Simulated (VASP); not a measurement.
Set up this calculation in VASP 6.6.1, as the native input.

- Task: single point
- Functional: PBE
- Potentials or basis: VASP PAW PBE potentials, release 64 (Mg_sv, O, Hg_sv_GW)
- Cutoff: 600 eV
- k mesh: 6 × 6 × 4
- Occupations: fermi-dirac, width 0.02 eV
- Spin: no spin polarisation
- Dipole correction: no
- Further INCAR settings: ALGO = Normal; EDIFF = 1e-06; NBANDS = 29

The structure of MgHgO2 lies in POSCAR:

```
MgHgO2
1.0
    3.3878496251      0.0000000000      0.0000000000
    0.0000000000      3.3878496251      0.0000000000
    0.0000000000      0.0000000000      5.0394973193
Mg O Hg
1 2 1
Direct
    0.0000000000      0.0000000000      0.0000000000
    0.0000000000      0.5000000000      0.2023172479
    0.5000000000      0.0000000000      0.7976827521
    0.5000000000      0.5000000000      0.5000000000
```

One way to write it, as run:

INCAR

```
  PREC = Accurate
  ENCUT = 600
  EDIFF = 1E-6
  ISMEAR = -1
  SIGMA = 0.02
  LREAL = F
  LASPH = T
  NELM = 120
  ALGO = Normal
  ISIF = 2
  LWAVE = F
  LCHARG = F
  GGA = PE
  NBANDS = 29
  GGA_COMPAT = F
```

KPOINTS

```
Automatic mesh
0
Gamma
  6 6 4
```

Potentials or basis: VASP PAW PBE potentials, release 64 (Mg_sv, O, Hg_sv_GW).

Run with:

```console
$ cat potpaw_PBE.64/Mg_sv/POTCAR potpaw_PBE.64/O/POTCAR potpaw_PBE.64/Hg_sv_GW/POTCAR > POTCAR
$ mpirun -np 1 vasp_std > vasp.out
```

It gave:

```
Pressure      : 3.9 GPa
Largest force : 0.047 eV/Å
```

Caveat: the cutoff is under 1.25 times the usual one of these potentials, so pressure, stress and relaxed cells hold a basis-set (Pulay) error.

Run time: 38 s on 1 thread of Intel(R) Xeon(R) Platinum 8559C (Emerald Rapids), on a shared host, peak memory 0.22 GiB.

Follow-up:

There is a fault in the input of the VASP run above. ENCUT = 600 eV leaves little margin over the default cutoff (ENMAX) of the Mg_sv potential. An incomplete basis shows most in the stress, where it acts as a false pressure (Pulay stress), and so also in a relaxed cell. The usual choice for stresses is about 1.3 times the largest ENMAX.

So the calculation was run again with this line in the INCAR, and nothing else changed:

```
ENCUT = 650
```

|  | first run | second run |
| --- | --- | --- |
| pressure (GPa) | 3.86 | 3.65 |
| largest force on an atom (eV/Å) | 0.047 | 0.046 |

With the change the pressure falls by 0.21 GPa. As far as this setting goes, the second run's values are the better ones. The other settings and the input cell are as before, and weren't tested.

Both runs used VASP 6.6.1, the later one in a build with local bug fixes that don't change this comparison. The second took 33 s on one core of an Intel Xeon 6975P-C, on a shared host.
